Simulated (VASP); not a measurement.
# Os (P6_3/mmc) in VASP: notebook

Runs on Os. Level: PBE. Tasks: single point, relaxation of cell and atoms.

Everything below comes from runs of VASP 6.6.1. Logs are shortened: lines on timing, memory, paths and dates and some standing lists are left out, and cuts for length are marked.

## Step 1: The cell of the first run

The structure is hexagonal, space group P6_3/mmc (No. 194). The conventional cell has a = 2.733 Å, b = 2.733 Å, c = 8.850 Å, α = 90.00°, β = 90.00°, γ = 120.00°. Within 3.6 Å of Os (site symmetry -3m) lie 12 Os at 2.72 to 2.73 Å. Within 3.6 Å of Os (site symmetry -6m2) lie 12 Os at 2.72 to 2.73 Å.

## Step 2: Single point, PBE

The input, INCAR:

```
PREC = Accurate
ENCUT = 520
EDIFF = 1E-6
ISMEAR = 0
SIGMA = 0.1
LREAL = F
LASPH = T
NELM = 80
ALGO = Normal
ISIF = 2
LWAVE = F
LCHARG = F
GGA = PE
NBANDS = 24
```

The input, KPOINTS:

```
Automatic mesh
0
Gamma
  9 9 2
```

The input, POSCAR:

```
Os
1.0
    2.7330313095      0.0000000000      0.0000000000
   -1.3665156547      2.3668745433      0.0000000000
    0.0000000000      0.0000000000      8.8504756555
Os
4
Direct
    0.0000000000      0.0000000000      0.0000000000
    0.0000000000      0.0000000000      0.5000000000
    0.3333333333      0.6666666667      0.7500000000
    0.6666666667      0.3333333333      0.2500000000
```

Potentials or basis: VASP PAW PBE potentials, release 64 (Os).

Launch:

```bash
$ cat potpaw_PBE.64/Os/POTCAR > POTCAR
$ mpirun -np 1 vasp_std > vasp.out
```

OUTCAR:

```text
PREC = Accurate
   ENCUT = 520
   EDIFF = 1E-6
   ISMEAR = 0
   LREAL = F
   LASPH = T
   NELM = 80
   ISIF = 2
   GGA = PE

 ion  position               nearest neighbor table
   1  0.000  0.000  0.000-   3 2.72   4 2.72   3 2.72   4 2.72   4 2.72   3 2.72
   2  0.000  0.000  0.500-   3 2.72   4 2.72   3 2.72   4 2.72   4 2.72   3 2.72
   3  0.333  0.667  0.750-   1 2.72   2 2.72   1 2.72   2 2.72   1 2.72   2 2.72
   4  0.667  0.333  0.250-   1 2.72   2 2.72   1 2.72   2 2.72   1 2.72   2 2.72

  LATTYP: Found a hexagonal cell.
 ALAT       =     2.7330313095
 C/A-ratio  =     3.2383367233

  Lattice vectors:

 A1 = (   2.7330313095,   0.0000000000,   0.0000000000)
 A2 = (  -1.3665156547,   2.3668745433,   0.0000000000)
 A3 = (   0.0000000000,   0.0000000000,   8.8504756555)

Analysis of symmetry for initial positions (statically):
=====================================================================
 Subroutine PRICEL returns:
 Original cell was already a primitive cell.

 Routine SETGRP: Setting up the symmetry group for a
 hexagonal supercell.

 Subroutine GETGRP returns: Found 24 space group operations
 (whereof 12 operations were pure point group operations)
 out of a pool of 24 trial point group operations.

The static configuration has the point symmetry D_3d.
 The point group associated with its full space group is D_6h.

Analysis of symmetry for dynamics (positions and initial velocities):
=====================================================================
 Subroutine PRICEL returns:
 Original cell was already a primitive cell.

 Routine SETGRP: Setting up the symmetry group for a
 hexagonal supercell.

 Subroutine GETGRP returns: Found 24 space group operations
 (whereof 12 operations were pure point group operations)
 out of a pool of 24 trial point group operations.

The dynamic configuration has the point symmetry D_3d.
 The point group associated with its full space group is D_6h.

 Subroutine INISYM returns: Found 24 space group operations
 (whereof 12 operations are pure point group operations),
 and found     1 'primitive' translations

----------------------------------------------------------------------------------------

[... 90 lines left out ...]
   LNONCOLLINEAR =      F non collinear calculations
   LSORBIT =      F    spin-orbit coupling
   LASPH  =      T    aspherical Exc in radial PAW
   ENCUT  =  520.0 eV  38.22 Ry    6.18 a.u.   5.08  5.08 16.46*2*pi/ulx,y,z
   NELM   =     80;   NELMIN=  2; NELMDL= -5     # of ELM steps
   EDIFF  = 0.1E-05   stopping-criterion for ELM
   LREAL  =      F    real-space projection
   EDIFFG = 0.1E-04   stopping-criterion for IOM
   NSW    =      0    number of steps for IOM
   IBRION =     -1    ionic relax: 0-MD 1-quasi-New 2-CG
   NFREE  =      0    steps in history (QN), initial steepest desc. (CG)
   ISIF   =      2    stress and relaxation
   ISYM   =      2    0-nonsym 1-usesym 2-fastsym
   POTIM  = 0.5000    time-step for ionic-motion
   TEBEG  =    0.0;   TEEND  =   0.0 temperature during run
   PSTRESS=    0.0 pullay stress
   NELECT =      32.0000    total number of electrons
   NUPDOWN=      -1.0000    fix difference up-down
   EMIN   =  10.00;   EMAX   =-10.00  energy-range for DOS
   EFERMI =   0.00;   METHOD = LEGACY
   ISMEAR =     0;   SIGMA  =   0.10  broadening in eV -4-tet -1-fermi 0-gaus
   EFERMI_NEDOS =   21; number of points for ismear=-14 and -15
   IALGO  =     38    algorithm
   IMIX   =      4    mixing-type and parameters
     AMIX     =   0.40;   BMIX     =  1.00
     AMIX_MAG =   1.60;   BMIX_MAG =  1.00
  volume/ion in A,a.u.               =      14.31        96.59
  Fermi-wavevector in a.u.,A,eV,Ry     =   1.348536  2.548364 24.742880  1.818550
  Thomas-Fermi vector in A             =   2.476197
   LORBIT       =      0    0 simple, 1 ext, 2 COOP (PROOUT), +10 PAW based schemes
   GGA     = PE    functional components
   LHFCALC =     F    Hartree Fock is set to
   AEXX    =    0.0000 exact exchange contribution
   IVDW    =     0    specifies the selected vdW correction
   LEPSILON=     F    determine dielectric tensor
   LRPA    =     F    only Hartree local field effects (RPA)
 non-spin polarized calculation
 Gauss-broadening in eV      SIGMA  =   0.10
  energy-cutoff  :      520.00
  volume of cell :       57.25
 maximum number of plane-waves:      1564
   NGX = 11   NGY = 11   NGZ = 33

 number of electron      31.9999999 magnetization

 Free energy of the ion-electron system (eV)
  ---------------------------------------------------
  ext. energy  EPLUGINS =         0.00000000
  ---------------------------------------------------
  free energy    TOTEN  =       -44.67783989 eV

  energy without entropy =      -44.66331021  energy(sigma->0) =      -44.67057505

 E-fermi :   9.1239     XC(G=0): -13.9249

 val. band max:        9.0395655986   @ k =   0.3333   0.2222   0.5000
 cond. band min:       9.1453392910   @ k =   0.2222   0.2222   0.0000
 fundamental gap:      0.1057736924
 Fermi energy:         9.1239128391

 k-point     1 :       0.0000    0.0000    0.0000
  band No.  band energies     occupation
      1      -1.6135      2.00000
      2       0.6711      2.00000
      3       0.6866      2.00000
      4       1.5155      2.00000
      5       5.5052      2.00000
      6       5.5325      2.00000
[... 637 lines left out ...]
     23      16.2321      0.00000
     24      16.2321      0.00000

------------------------ aborting loop because EDIFF is reached ----------------------------------------

  FORCE on cell =-STRESS in cart. coord.  units (eV):
  Direction    XX          YY          ZZ          XY          YZ          ZX
  --------------------------------------------------------------------------------------
  -------------------------------------------------------------------------------------
  Total       -0.0301487     -0.0301487     -0.1296942     -0.0000000      0.0000000      0.0000000
  in kB       -0.8437103     -0.8437103     -3.6294815     -0.0000000      0.0000000      0.0000000
  external PRESSURE =      -1.7723007 kB  Pullay stress =       0.0000000 kB

 VOLUME and BASIS-vectors are now :
 -----------------------------------------------------------------------------
  energy-cutoff  :      520.00
  volume of cell :       57.25
      direct lattice vectors                 reciprocal lattice vectors
     2.733031309  0.000000000  0.000000000     0.365894089  0.211249051  0.000000000
    -1.366515655  2.366874543  0.000000000     0.000000000  0.422498101  0.000000000
     0.000000000  0.000000000  8.850475656     0.000000000  0.000000000  0.112988278

 POSITION                                       TOTAL-FORCE (eV/Angst)
 -----------------------------------------------------------------------------------
      0.00000      0.00000      0.00000         0.000000      0.000000     -0.000000
      0.00000      0.00000      4.42524         0.000000      0.000000     -0.000000
     -0.00000      1.57792      6.63786         0.000000      0.000000     -0.000000
      1.36652      0.78896      2.21262        -0.000000      0.000000      0.000000
 -----------------------------------------------------------------------------------
    total drift:                                0.000000     -0.000000      0.000000

  FREE ENERGIE OF THE ION-ELECTRON SYSTEM (eV)
  ---------------------------------------------------
  free  energy   TOTEN  =       -44.6778398919 eV

  energy  without entropy=      -44.6633102101  energy(sigma->0) =      -44.67057505
```

OSZICAR:

```text
N       E                     dE             d eps       ncg     rms          rms(c)
DAV:   1     0.238512978228E+03    0.23851E+03   -0.14726E+04  1176   0.127E+03
DAV:   2    -0.318002444892E+02   -0.27031E+03   -0.24835E+03  1216   0.443E+02
DAV:   3    -0.470638178319E+02   -0.15264E+02   -0.14206E+02  1488   0.845E+01
DAV:   4    -0.474846272729E+02   -0.42081E+00   -0.41803E+00  1216   0.148E+01
DAV:   5    -0.474914891745E+02   -0.68619E-02   -0.68559E-02  1432   0.148E+00    0.314E+01
DAV:   6    -0.453182405749E+02    0.21732E+01   -0.24220E+00  1272   0.103E+01    0.142E+01
DAV:   7    -0.447072072344E+02    0.61103E+00   -0.17102E+00  1384   0.876E+00    0.129E+00
DAV:   8    -0.446883038172E+02    0.18903E-01   -0.66588E-02  1480   0.283E+00    0.465E-01
DAV:   9    -0.446794229086E+02    0.88809E-02   -0.71448E-03  1200   0.593E-01    0.204E-01
DAV:  10    -0.446778466188E+02    0.15763E-02   -0.15924E-03  1280   0.407E-01    0.990E-02
DAV:  11    -0.446778925776E+02   -0.45959E-04   -0.34564E-04  1264   0.187E-01    0.163E-02
DAV:  12    -0.446778472784E+02    0.45299E-04   -0.13848E-05  1224   0.377E-02    0.659E-03
DAV:  13    -0.446778400267E+02    0.72517E-05   -0.14858E-06   712   0.132E-02    0.414E-03
DAV:  14    -0.446778398919E+02    0.13480E-06   -0.23778E-07   608   0.496E-03
   1 F= -.44677840E+02 E0= -.44670575E+02  d E =-.145297E-01
```

It took 29 s on 1 thread of Oxide Virtual Turin-like, shared host; peak memory 0.14 GiB.

What came out:

- Free energy: -44.6778 eV
- Pressure: -0.2 GPa
- Band gap on the k mesh: zero (bands 16 and 17 overlap by 3.14 eV)

Caveat: spin-orbit coupling is left out, which moves the levels of the heavy elements.

## Step 3: Relaxation of cell and atoms, PBE

This run uses another cell than the first one, of 15.12 Å³/atom.

The input, INCAR:

```
SYSTEM = Os
PREC = Accurate ; ENCUT = 600
EDIFF = 1E-6 ; ISMEAR = 0
SIGMA = 0.1 ; LREAL = .False.
LASPH = .True. ; NELM = 100
ALGO = Fast ; ISIF = 3
LWAVE = .False. ; LCHARG = .False.
GGA = PE ; IBRION = 2
NSW = 90 ; EDIFFG = -0.04
```

The input, KPOINTS:

```
regular mesh
0
Gamma
  9 9 2
  0 0 0
```

The input, POSCAR:

```
Os
1.0
    2.7869721885      0.0000000000      0.0000000000
   -1.3934860942      2.4135887149      0.0000000000
    0.0000000000      0.0000000000      8.9885353806
Os
4
Direct
    0.0000000000      0.0000000000      0.0000000000
    0.0000000000      0.0000000000      0.5000000000
    0.3333333333      0.6666666667      0.7500000000
    0.6666666667      0.3333333333      0.2500000000
```

Potentials or basis: VASP PAW PBE potentials, release 64 (Os).

Launch:

```bash
$ cat potpaw_PBE.64/Os/POTCAR > POTCAR
$ mpirun -np 1 vasp_std > vasp.out
```

It took 2.1 min on 1 thread of Oxide Virtual Turin-like, shared host; peak memory 0.18 GiB.

Results (log left out):

- Free energy: -44.6820 eV
- Relaxed volume: 14.31 Å³/atom
- Relaxed cell: a = 2.733 Å, b = 2.733 Å, c = 8.848 Å, α = 90.00°, β = 90.00°, γ = 120.00°
- Space group after relaxing (to 0.1 Å): P6_3/mmc (No. 194)
- Pressure after relaxing: 0.0 GPa

Final structure:
```cif
data_structure
_symmetry_space_group_name_H-M 'P 1'
_symmetry_Int_Tables_number 1
_cell_length_a 2.7334
_cell_length_b 2.7334
_cell_length_c 8.8475
_cell_angle_alpha 90.000
_cell_angle_beta 90.000
_cell_angle_gamma 120.000
_cell_volume 57.25
loop_
_atom_site_label
_atom_site_type_symbol
_atom_site_fract_x
_atom_site_fract_y
_atom_site_fract_z
_atom_site_occupancy
Os1 Os 0.00000 0.00000 0.00000 1
Os2 Os 0.00000 0.00000 0.50000 1
Os3 Os 0.33333 0.66667 0.75000 1
Os4 Os 0.66667 0.33333 0.25000 1
```

Levels at points of the mesh, in eV from the Fermi level:
```csv
k point,band 14,band 15,band 16,band 17,band 18,band 19
"(0.00, 0.00, 0.00)",-2.42,-2.42,-0.79,-0.79,-0.23,0.05
"(0.00, 0.00, 0.50)",-2.75,-2.03,-2.03,-0.31,-0.31,-0.31
```

Caveat: the highest band isn't always empty, so the run may have too few bands; spin-orbit coupling is left out, which moves the levels of the heavy elements.

The gap in the log of VASP goes by the Fermi energy; the results here count the filled bands.

Follow-up:

There is a warning in the output of one of the VASP runs behind these results (Os, PBE, 9×9×2 mesh):

```
Your highest band is occupied at some k-points! Unless you are
performing a calculation for an insulator or semiconductor, without
unoccupied bands, you have included TOO FEW BANDS!! Please increase
the parameter NBANDS in file INCAR to ensure that the highest band
is unoccupied at all k-points. It is always recommended to include
a few unoccupied bands to accelerate the convergence of
molecular-dynamics runs (even for insulators or semiconductors),
since the presence of unoccupied bands improves wavefunction
prediction and helps to suppress 'band-crossings'.
```

With 20 bands the highest one wasn't always empty. A run without an empty band can't tell whether further states should be occupied, and if they should, its results are off.

So the calculation was run again with this line in the INCAR, and nothing else changed:

```
NBANDS = 28
```

The warning no longer appears.

|  | first run | second run |
| --- | --- | --- |
| energy per atom, σ → 0 (eV) | -11.1687 | -11.1687 |
| relaxed volume per atom (Å³) | 14.31 | 14.31 |
| relaxed length of the first cell vector (Å) | 2.733 | 2.733 |
| relaxed length of the third cell vector (Å) | 8.848 | 8.848 |

Here the values hardly move, which could only be known by checking.

Both runs used VASP 6.6.1, the later one in a build with local bug fixes. The second took 111 s on one core of an Intel Xeon 6975P-C, on a shared host.
